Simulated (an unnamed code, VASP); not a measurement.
# Mo2N in two plane-wave programs, part 2 of 2

Aim: how closely do two programs agree when they are given the same cell, functional and k mesh? The cell is taken from a series of runs on this material, whose earlier steps may have relaxed, scaled, displaced or heated it; both programs get it as it stands.

VASP 6.6.1 and the unnamed code.

So far: The starting structure; the unnamed code: zone-centre phonons, PBE.

## (3) VASP: zone-centre phonons, PBE

Level of this step: PBE, no spin polarisation; plane waves and PAW (N, Mo_sv) (VASP).

The same cell, functional, mesh and smearing now go to VASP, with its own data sets.

Lines of VASP's logs that name or quote its potential files are left out.

File INCAR:

```
SYSTEM = Mo2N
PREC = Accurate
ENCUT = 600
EDIFF = 1E-08
NELM = 120
ISMEAR = 1
SIGMA = 0.2
LREAL = .FALSE.
ALGO = Normal
GGA = PE
NBANDS = 22
LASPH = .TRUE.
LORBIT = 11
LWAVE = .FALSE.
LCHARG = .FALSE.
ISIF = 2
LDIPOL = .TRUE.
IDIPOL = 3
DIPOL = 0.5 0.5 0.35
LVHAR = .TRUE.
IBRION = 8
GGA_COMPAT = .FALSE.
NELMDL = -8
KPAR = 2
```

File POSCAR:

```
Mo2N
1.0
    2.8011454422      0.0000000000      0.0000000000
   -1.4005727211      2.4743803749      0.0000000000
    0.0000000000      0.0000000000     28.6000000000
N Mo
1 2
Direct
    0.0000000000      0.0000000000      0.3496503497
    0.3295197317      0.6590394634      0.3971145210
    0.6704802683      0.3409605366      0.3021861783
```

File KPOINTS:

```
Automatic mesh
0
Gamma
18 18 1
0 0 0
```

The projector-augmented-wave data sets are N and Mo_sv (PBE family, release 64).

Launch:

```sh
$ mpirun -np 2 vasp_std
```

Numbers of over 12 decimals in the logs are rounded to 6 here.

Log:

```text
[banner, memory and clock lines left out]
running    2 mpi-ranks, on    1 nodes
 distrk:  each k-point on    1 cores,    2 groups
 distr:  one band on    1 cores,    1 groups

 POSCAR found type information on POSCAR N Mo
 POSCAR found :  2 types and       3 ions
 LDA part: xc-table for (Slater+PW92), standard interpolation
 POSCAR, INCAR and KPOINTS ok, starting setup
 FFT: planning ... GRIDC
 FFT: planning ... GRID_SOFT
 FFT: planning ... GRID
 WAVECAR not read
 entering main loop
       N       E                     dE             d eps       ncg     rms          rms(c)
DAV:   1     0.318112985169E+03    0.31811E+03   -0.19555E+04  5308   0.134E+03
DAV:   2    -0.111353995047E+02   -0.32925E+03   -0.31744E+03  5092   0.357E+02
DAV:   3    -0.311070737033E+02   -0.19972E+02   -0.19091E+02  5136   0.789E+01
DAV:   4    -0.318175188172E+02   -0.71045E+00   -0.69367E+00  4992   0.134E+01
DAV:   5    -0.318429298767E+02   -0.25411E-01   -0.25269E-01  5122   0.206E+00
DAV:   6    -0.318438655993E+02   -0.93572E-03   -0.93524E-03  5262   0.314E-01
DAV:   7    -0.318438791897E+02   -0.13590E-04   -0.13590E-04  5178   0.370E-02
DAV:   8    -0.318438794935E+02   -0.30377E-06   -0.30353E-06  5196   0.491E-03    0.293E+01
DAV:   9    -0.285419751159E+02    0.33019E+01   -0.22687E+01  4702   0.324E+01    0.840E+00
DAV:  10    -0.281849539361E+02    0.35702E+00   -0.36848E+00  4636   0.119E+01    0.667E+00
DAV:  11    -0.280354111157E+02    0.14954E+00   -0.75571E-01  4564   0.644E+00    0.532E-01
DAV:  12    -0.280330596652E+02    0.23515E-02   -0.37022E-02  4622   0.157E+00    0.247E-01
DAV:  13    -0.280323852074E+02    0.67446E-03   -0.20321E-03  5288   0.354E-01    0.823E-02
DAV:  14    -0.280321536584E+02    0.23155E-03   -0.31143E-04  4940   0.118E-01    0.388E-02
[...]
DAV:  22    -0.280323208333E+02   -0.98191E-05   -0.42291E-07  3774   0.186E-03    0.409E-04
DAV:  23    -0.280323266529E+02   -0.58196E-05   -0.26178E-07  3762   0.147E-03    0.284E-04
DAV:  24    -0.280323282499E+02   -0.15970E-05   -0.46649E-08  3496   0.662E-04    0.108E-04
DAV:  25    -0.280323292015E+02   -0.95162E-06   -0.32752E-08  3050   0.430E-04    0.582E-05
DAV:  26    -0.280323293002E+02   -0.98666E-07   -0.22904E-09  2846   0.198E-04    0.324E-05
DAV:  27    -0.280323293450E+02   -0.44844E-07   -0.47952E-10  2596   0.957E-05    0.923E-06
DAV:  28    -0.280323293609E+02   -0.15826E-07   -0.22523E-10  2590   0.573E-05    0.473E-06
DAV:  29    -0.280323293627E+02   -0.18372E-08    0.19801E-10  2194   0.248E-05
   1 F= -.28032329E+02 E0= -.28031513E+02  d E =-.244815E-02
 Linear response reoptimize wavefunctions to high precision
DAV:   1    -0.280323293637E+02   -0.97498E-09    0.24135E-10  2482   0.150E-05
DAV:   2    -0.280323293637E+02    0.36380E-11    0.25861E-10  2170   0.639E-06
 Linear response DOF=           6
 Linear response progress:
  Degree of freedom:   1/  6
       N       E                     dE             d eps       ncg     rms          rms(c)
RMM:   1    -0.238639214281E+00   -0.23864E+00    0.43900E-02  8493   0.234E+00
RMM:   2    -0.225331541239E+00    0.13308E-01   -0.20075E-02  6317   0.594E-01    0.272E-01
RMM:   3    -0.226568778885E+00   -0.12372E-02   -0.33412E-03  6832   0.207E-01    0.144E-01
[... 9 lines left out ...]
RMM:  13    -0.228183502594E+00   -0.18659E-07   -0.62910E-09  7089   0.106E-05    0.197E-06
RMM:  14    -0.228183487153E+00    0.15441E-07   -0.29571E-09  6871   0.113E-05    0.147E-06
RMM:  15    -0.228183501082E+00   -0.13929E-07   -0.32239E-09  6182   0.472E-06    0.672E-07
[...]
RMM:   7    -0.267222656434E+00    0.13620E-04   -0.12044E-04  7147   0.463E-02    0.947E-03
RMM:   8    -0.267202297837E+00    0.20359E-04   -0.97678E-06  6842   0.116E-02    0.342E-03
RMM:   9    -0.267225473914E+00   -0.23176E-04    0.15062E-06  7131   0.459E-03    0.200E-03
RMM:  10    -0.267239061518E+00   -0.13588E-04   -0.13456E-06  6609   0.248E-03    0.924E-04
RMM:  11    -0.267248926129E+00   -0.98646E-05   -0.18193E-06  6659   0.214E-03    0.430E-04
RMM:  12    -0.267249926227E+00   -0.10001E-05   -0.79886E-07  7254   0.103E-03    0.286E-04
RMM:  13    -0.267245854441E+00    0.40718E-05   -0.73010E-07  7306   0.105E-03    0.224E-04
RMM:  14    -0.267243271705E+00    0.25827E-05   -0.11458E-07  7367   0.397E-04    0.107E-04
RMM:  15    -0.267242044256E+00    0.12274E-05   -0.19311E-07  7203   0.356E-04    0.499E-05
RMM:  16    -0.267241226696E+00    0.81756E-06   -0.69893E-08  7329   0.194E-04    0.243E-05
[...]
RMM:   4    -0.530552123605E+00    0.16517E-02   -0.17581E-03 15433   0.232E-01    0.454E-02
RMM:   5    -0.530702405728E+00   -0.15028E-03   -0.59738E-04 14839   0.103E-01    0.992E-02
RMM:   6    -0.530340406154E+00    0.36200E-03   -0.43526E-04 13767   0.688E-02    0.691E-03
RMM:   7    -0.530462942399E+00   -0.12254E-03   -0.34512E-04 15142   0.278E-02    0.317E-03
RMM:   8    -0.530503021197E+00   -0.40079E-04   -0.23976E-04 15754   0.110E-02    0.205E-03
RMM:   9    -0.530558607600E+00   -0.55586E-04   -0.15581E-04 14592   0.701E-03    0.358E-04
RMM:  10    -0.530558742360E+00   -0.13476E-06   -0.88926E-05 16274   0.349E-03    0.191E-04
RMM:  11    -0.530558346202E+00    0.39616E-06   -0.58660E-05 16546   0.203E-03    0.111E-04
RMM:  12    -0.530558490952E+00   -0.14475E-06   -0.38623E-05 15373   0.134E-03    0.502E-05
RMM:  13    -0.530558786347E+00   -0.29539E-06   -0.25054E-05 15990   0.868E-04    0.441E-05
RMM:  14    -0.530559441879E+00   -0.65553E-06   -0.15861E-05 15387   0.582E-04    0.369E-05
[...]
RMM:  19    -0.530560725978E+00    0.12597E-06   -0.20338E-06 13692   0.853E-05    0.802E-06
RMM:  20    -0.530560665018E+00    0.60959E-07   -0.14126E-06 14140   0.590E-05    0.140E-05
RMM:  21    -0.530560770032E+00   -0.10501E-06   -0.98198E-07 13415   0.444E-05    0.103E-05
RMM:  22    -0.530560779115E+00   -0.90835E-08   -0.68381E-07 15852   0.291E-05    0.104E-05
RMM:  23    -0.530560868982E+00   -0.89866E-07   -0.46462E-07 15605   0.254E-05    0.596E-06
RMM:  24    -0.530560888740E+00   -0.19758E-07   -0.30058E-07 16203   0.157E-05    0.542E-06
RMM:  25    -0.530560890129E+00   -0.13896E-08   -0.20605E-07 10517   0.103E-05    0.564E-06
RMM:  26    -0.530560892538E+00   -0.24090E-08   -0.15853E-07  9064   0.777E-06    0.569E-06
 first order change of Fermi-energy   0.15038E-01
 force on displaced ion       2 direction 1 :  -3.313   0.019  -0.060
 Linear response progress:
  Degree of freedom:   5/  6
       N       E                     dE             d eps       ncg     rms          rms(c)
RMM:   1    -0.739428438389E+00   -0.73943E+00    0.37160E+00  4206   0.206E+01
RMM:   2    -0.538252008823E+00    0.20118E+00   -0.30265E-01  5812   0.384E+00    0.206E-01
RMM:   3    -0.536555208944E+00    0.16968E-02   -0.12175E-02  7861   0.629E-01    0.116E-01
[... 6 lines left out ...]
RMM:  10    -0.535071187161E+00    0.23394E-06   -0.59473E-06  8491   0.237E-03    0.172E-04
RMM:  11    -0.535073636119E+00   -0.24490E-05   -0.37191E-06  8552   0.141E-03    0.104E-04
RMM:  12    -0.535073774691E+00   -0.13857E-06   -0.23457E-06  8272   0.910E-04    0.443E-05
RMM:  13    -0.535073969785E+00   -0.19509E-06   -0.13368E-06  8961   0.569E-04    0.296E-05
RMM:  14    -0.535074457589E+00   -0.48780E-06   -0.92186E-07  8477   0.375E-04    0.242E-05
[...]
RMM:  26    -0.535075186928E+00    0.41232E-06   -0.66247E-08 10005   0.561E-05    0.112E-05
RMM:  27    -0.535075328960E+00   -0.14203E-06   -0.44299E-08  7883   0.231E-05    0.455E-06
RMM:  28    -0.535075421865E+00   -0.92905E-07   -0.17179E-08  7886   0.136E-05    0.957E-07
RMM:  29    -0.535075544128E+00   -0.12226E-06   -0.71199E-09  7718   0.133E-05    0.690E-06
RMM:  30    -0.535075519174E+00    0.24954E-07   -0.70720E-10  7760   0.530E-06    0.580E-06
RMM:  31    -0.535075468666E+00    0.50508E-07   -0.15834E-09  7459   0.560E-06    0.335E-06
RMM:  32    -0.535075422751E+00    0.45916E-07   -0.18627E-09  8410   0.567E-06    0.931E-07
RMM:  33    -0.535075432694E+00   -0.99432E-08   -0.23177E-09  5849   0.264E-06    0.141E-06
 first order change of Fermi-energy   0.54730E-01
 force on displaced ion       2 direction 2 :  -0.000  -3.038   0.174
 Linear response progress:
  Degree of freedom:   6/  6
       N       E                     dE             d eps       ncg     rms          rms(c)
RMM:   1    -0.119291612423E+01   -0.11929E+01    0.37448E+00  5196   0.205E+01
RMM:   2    -0.101169578519E+01    0.18122E+00   -0.62150E-01  5861   0.411E+00    0.220E+00
RMM:   3    -0.412476395322E+01   -0.31131E+01   -0.25636E+00  8073   0.627E+00    0.101E+01
RMM:   4    -0.785925226302E+00    0.33388E+01   -0.13801E+00  8416   0.494E+00    0.623E-01
RMM:   5    -0.776630201315E+00    0.92950E-02   -0.61445E-02  7993   0.109E+00    0.184E-01
RMM:   6    -0.777546371189E+00   -0.91617E-03   -0.81880E-03  8539   0.370E-01    0.624E-02
RMM:   7    -0.777984139828E+00   -0.43777E-03   -0.15254E-03  8524   0.144E-01    0.390E-02
RMM:   8    -0.778173567032E+00   -0.18943E-03   -0.71669E-04  8398   0.723E-02    0.153E-02
RMM:   9    -0.778249774748E+00   -0.76208E-04   -0.80782E-05  8186   0.353E-02    0.855E-03
RMM:  10    -0.778386509792E+00   -0.13674E-03   -0.59429E-05  7744   0.213E-02    0.455E-03
RMM:  11    -0.778421697853E+00   -0.35188E-04    0.13361E-05  8440   0.118E-02    0.178E-03
RMM:  12    -0.778459679369E+00   -0.37982E-04   -0.87018E-06  7449   0.858E-03    0.110E-03
RMM:  13    -0.778466755225E+00   -0.70759E-05    0.82919E-06  8054   0.484E-03    0.573E-04
RMM:  14    -0.778455100899E+00    0.11654E-04    0.34872E-06  7977   0.313E-03    0.682E-04
[...]
RMM:  19    -0.778420623249E+00   -0.51677E-06    0.59342E-07  8281   0.363E-04    0.366E-05
RMM:  20    -0.778421701554E+00   -0.10783E-05    0.53344E-07  8224   0.222E-04    0.294E-05
RMM:  21    -0.778423372929E+00   -0.16714E-05    0.38196E-07  7852   0.194E-04    0.243E-05
RMM:  22    -0.778424563265E+00   -0.11903E-05    0.26722E-07  8066   0.114E-04    0.142E-05
RMM:  23    -0.778425556174E+00   -0.99291E-06    0.19607E-07  7760   0.893E-05    0.101E-05
RMM:  24    -0.778425927020E+00   -0.37085E-06    0.13195E-07  7554   0.645E-05    0.160E-06
RMM:  25    -0.778426011262E+00   -0.84242E-07    0.81791E-08  7075   0.365E-05    0.240E-06
RMM:  26    -0.778426016028E+00   -0.47654E-08    0.64246E-08  7819   0.216E-05    0.240E-06
 first order change of Fermi-energy  -0.47167E+00
 force on displaced ion       2 direction 3 :  -0.000   0.140 -42.365
 Linear response finished
```

Hardware: 2 MPI ranks of Intel Xeon Platinum 8488C (Sapphire Rapids), shared host.

OUTCAR, selected parts (step 3):

```text
ion  position               nearest neighbor table
   1  0.000  0.000  0.350-   2 2.12   3 2.12   2 2.13   2 2.13   3 2.13   3 2.13
   2  0.330  0.659  0.397-   1 2.12   1 2.13   1 2.13   3 3.15   3 3.15   3 3.20
   3  0.670  0.341  0.302-   1 2.12   1 2.13   1 2.13   2 3.15   2 3.15   2 3.20

  LATTYP: Found a base centered orthorhombic cell.
 ALAT       =     2.8011454422
 B/A-ratio  =     1.7666918237
 C/A-ratio  =    10.2101088966

 Subroutine GETGRP returns: Found  4 space group operations
 (whereof  2 operations were pure point group operations)

The static configuration has the point symmetry C_1h.
 The point group associated with its full space group is C_2h.

 Found     91 irreducible k-points:

   k-points           NKPTS =     91   k-points in BZ     NKDIM =     91   number of bands    NBANDS=     22

   dimension x,y,z NGX =    24 NGY =   24 NGZ =  240
   dimension x,y,z NGXF=    48 NGYF=   48 NGZF=  480

   ENCUT  =  600.0 eV  44.10 Ry    6.64 a.u.   5.59  5.68 57.12*2*pi/ulx,y,z

   NELECT =      33.0000    total number of electrons

 k-points in reciprocal lattice and weights: Automatic mesh
   0.00000000  0.00000000  0.00000000       0.003
   0.05555556  0.00000000  0.00000000       0.012
   0.11111111  0.00000000  0.00000000       0.012
   0.16666667  0.00000000  0.00000000       0.012
   0.22222222  0.00000000  0.00000000       0.012
   0.27777778  0.00000000  0.00000000       0.012
   0.33333333  0.00000000  0.00000000       0.012
   0.38888889  0.00000000  0.00000000       0.012
   0.44444444  0.00000000  0.00000000       0.012
[...]
0.11111111  0.44444444  0.00000000       0.006
   0.00000000  0.50000000  0.00000000       0.003

 dipolmoment           0.000000      0.000000     -0.000000 electrons x Angstroem

 average (electrostatic) potential at core
       1 -72.4330       2 -83.9478       3 -83.9478

  Total       -0.1961677     -0.4008935      0.0566481      0.0000000      0.0024237      0.0000000
  in kB       -1.5855135     -3.2401970      0.4578549      0.0000000      0.0195893      0.0000000
  external PRESSURE =      -1.4559519 kB  Pullay stress =       0.0000000 kB

  energy-cutoff  :      600.00
  volume of cell :      198.23
      direct lattice vectors                 reciprocal lattice vectors
     2.801145442  0.000000000  0.000000000     0.356996815  0.202070791  0.000000000
    -1.400572721  2.474380375  0.000000000     0.000000000  0.404141582  0.000000000
     0.000000000  0.000000000 28.600000000     0.000000000  0.000000000  0.034965035

 POSITION                                       TOTAL-FORCE (eV/Angst)
 -----------------------------------------------------------------------------------
      0.00000      0.00000     10.00000         0.000000      0.000000      0.000000
      0.00000      1.63071     11.35748         0.000000      0.000966      0.044049
      1.40057      0.84367      8.64252         0.000000     -0.000966     -0.044049
 -----------------------------------------------------------------------------------
    total drift:                               -0.000000      0.000004     -0.000057

 Eigenvectors and eigenvalues of the dynamical matrix
 ----------------------------------------------------

   1 f  =   20.195505 THz   126.892098 2PiTHz  673.649523 cm-1    83.521858 meV
             X         Y         Z           dx          dy          dz
      0.000000  0.000000 10.000000     0.000000    0.004689   -0.555521
      0.000000  1.630714 11.357475     0.000000   -0.000759    0.587951
      1.400573  0.843666  8.642525    -0.000000   -0.000759    0.587951

   2 f  =    7.566910 THz    47.544295 2PiTHz  252.404933 cm-1    31.294209 meV
             X         Y         Z           dx          dy          dz
      0.000000  0.000000 10.000000     0.000000    0.965216   -0.000753
      0.000000  1.630714 11.357475     0.000000   -0.184822   -0.004443
      1.400573  0.843666  8.642525    -0.000000   -0.184822   -0.004443

   3 f  =    5.664522 THz    35.591244 2PiTHz  188.948131 cm-1    23.426572 meV
             X         Y         Z           dx          dy          dz
      0.000000  0.000000 10.000000     0.965102   -0.000000   -0.000000
      0.000000  1.630714 11.357475    -0.185173   -0.000000    0.000000
      1.400573  0.843666  8.642525    -0.185173    0.000000   -0.000000

   4 f  =    5.469707 THz    34.367184 2PiTHz  182.449794 cm-1    22.620881 meV
             X         Y         Z           dx          dy          dz
      0.000000  0.000000 10.000000    -0.000000   -0.000000   -0.000000
      0.000000  1.630714 11.357475     0.000000   -0.026086    0.706625
      1.400573  0.843666  8.642525    -0.000000    0.026086   -0.706625

   5 f  =    3.831302 THz    24.072778 2PiTHz  127.798464 cm-1    15.844983 meV
             X         Y         Z           dx          dy          dz
      0.000000  0.000000 10.000000     0.000000   -0.000000    0.000000
      0.000000  1.630714 11.357475     0.707107   -0.000000   -0.000000
      1.400573  0.843666  8.642525    -0.707107   -0.000000    0.000000

   6 f  =    3.397415 THz    21.346591 2PiTHz  113.325580 cm-1    14.050575 meV
             X         Y         Z           dx          dy          dz
      0.000000  0.000000 10.000000     0.000000    0.000000   -0.000000
      0.000000  1.630714 11.357475     0.000000    0.706625    0.026086
      1.400573  0.843666  8.642525    -0.000000   -0.706625   -0.026086

   7 f/i=    0.004724 THz     0.029679 2PiTHz    0.157563 cm-1     0.019535 meV
             X         Y         Z           dx          dy          dz
      0.000000  0.000000 10.000000     0.000000    0.261381   -0.000075
      0.000000  1.630714 11.357475     0.000000    0.682525   -0.000196
      1.400573  0.843666  8.642525     0.000000    0.682525   -0.000196

   8 f/i=    0.006428 THz     0.040386 2PiTHz    0.214402 cm-1     0.026582 meV
             X         Y         Z           dx          dy          dz
      0.000000  0.000000 10.000000     0.261874   -0.000000    0.000000
      0.000000  1.630714 11.357475     0.682430   -0.000000    0.000000
      1.400573  0.843666  8.642525     0.682430   -0.000000    0.000000

   9 f/i=   17.640812 THz   110.840493 2PiTHz  588.434161 cm-1    72.956505 meV
             X         Y         Z           dx          dy          dz
      0.000000  0.000000 10.000000     0.000000    0.004030    0.831502
      0.000000  1.630714 11.357475     0.000000   -0.000613    0.392802
      1.400573  0.843666  8.642525     0.000000   -0.000613    0.392802

 ELASTIC MODULI CONTR FROM IONIC RELAXATION (kBar)
 Direction    XX          YY          ZZ          XY          YZ          ZX
 --------------------------------------------------------------------------------
 XX        -388.7926   -277.4050   -301.6667     -0.0000     58.6266      0.0000
 YY        -277.4050   -498.4132   -334.5634     -0.0000    -56.5142      0.0000
 ZZ        -301.6667   -334.5634   -281.4487     -0.0000      6.4358      0.0000
 XY          -0.0000     -0.0000     -0.0000    -23.5483      0.0000     53.5516
 YZ          58.6266    -56.5142      6.4358      0.0000    -41.0273     -0.0000
 ZX           0.0000      0.0000      0.0000     53.5516     -0.0000   -121.7826
 --------------------------------------------------------------------------------

 vacuum level on the upper side and lower side of the slab         3.316         3.316
```

This run has no spin polarisation, so a moment on Mo, if there is one, isn't seen. Its electron count is odd, so without a moment it is a metal by construction.

## (4) Differences

Known differences besides the potentials themselves: the unnamed code cuts the interaction across the vacuum, VASP repeats the sheet with a dipole correction (LDIPOL); the cutoff is 420 eV in the unnamed code and 600 eV in VASP. Total energies have different zeros and are not compared.

Compared:

```tsv
quantity	unnamed code	VASP	difference
frequency 1 of the sorted lists (cm⁻¹)	0.0	-588.4	+588.4
```

That frequency is where the two lists differ most. Here are all the zone-centre modes by rising frequency (cm⁻¹; imaginary ones negative). Three are rigid translations and should lie at zero:

```tsv
program	modes
unnamed code	0.0, 0.0, 0.0, 113.3, 127.5, 181.8, 184.8, 250.6, 607.0
VASP	-588.4, -0.2, -0.2, 113.3, 127.8, 182.4, 188.9, 252.4, 673.6
```

Not compared: the zone-centre modes one by one (VASP has an acoustic mode far from zero). Where the cell holds vacuum, a pressure given here is an average over it and none of the material.

## (5) Summary of results

| Property | Result |
| --- | --- |
| difference in frequency 1 of the sorted lists (zone-centre phonons, PBE) | 588 cm⁻¹ |

What this shows: The difference in frequency 1 of the sorted lists is 588 cm⁻¹ (zone-centre phonons, PBE). What causes the difference of the zone-centre phonons, PBE pair stays open here. Such differences can come from data sets, numerical settings and the points named under the comparisons, not from the functional's error against experiment.

## Rerun: the dipole correction in a response run

The input of VASP's phonon run in step 3 combines linear response (IBRION = 8) with the dipole correction (LDIPOL). VASP doesn't warn of that, but in this version the combination can spoil the modes that move atoms along the normal. The modes show it: a free slab can be moved in any direction at no cost, so three of them must be zero, yet only two lie within 10 cm⁻¹ of zero.

The rerun leaves the dipole correction out. Changes to INCAR:

```diff
-LDIPOL = .TRUE.
-IDIPOL = 3
-DIPOL = 0.5 0.5 0.35
-LVHAR = .TRUE.
-KPAR = 2
+KPAR = 16
```

KPAR shares the k points among the ranks. The runs of the test:

| run | LDIPOL |
| --- | --- |
| first run | on |
| rerun | off |
| finite displacements | on |

The modes in cm⁻¹, with imaginary ones negative and each column sorted, so that a row need not be the same vibration throughout:

| no. | first run | rerun | finite displacements | unnamed code, unchanged |
| --- | --- | --- | --- | --- |
| 1 | -588.4 | -1.5 | -0.3 | 0.0 |
| 2 | -0.2 | -0.2 | -0.2 | 0.0 |
| 3 | -0.2 | -0.2 | 0.0 | 0.0 |
| 4 | 113.3 | 113.3 | 113.5 | 113.3 |
| 5 | 127.8 | 127.8 | 127.7 | 127.5 |
| 6 | 182.4 | 182.6 | 182.6 | 181.8 |
| 7 | 188.9 | 188.9 | 185.4 | 184.8 |
| 8 | 252.4 | 252.4 | 250.5 | 250.6 |
| 9 | 673.6 | 608.5 | 608.5 | 607.0 |

Finite displacements (IBRION = 6) are an independent check, and do work with the dipole correction. Row by row, the rerun and that check differ by at most 3.6 cm⁻¹. Differences are taken before rounding. The first run was on 2 MPI ranks of Intel Xeon Platinum 8488C (Sapphire Rapids), shared host. The new runs used another build of VASP 6.6.1, on 16 MPI ranks of AMD EPYC (Zen 4) in a virtual machine, shared host.

Row by row, the first run and the rerun differ most at no. 1 (-588.4 against -1.5 cm⁻¹) and no. 9 (673.6 against 608.5 cm⁻¹). Row by row, the rerun and the unnamed code differ by at most 4.2 cm⁻¹. These values supersede the first ones. Other numbers and conclusions above still rest on the first settings, and may be off too.

[Lines on the potential files, build, host, timing and source positions are cut from VASP's logs without a mark.]

[Logs are printed without paths, hosts, clocks, repeated set-up lines and the standing remarks that a program may print on its own settings, such as how far it seeks lower states.]

[Hosts, paths, dates, database ids (printed as entryN), source tags and the programs' standing remarks are cut or masked in the printed files.]

[VASP runs that did not converge can be left out without a line of their own.]
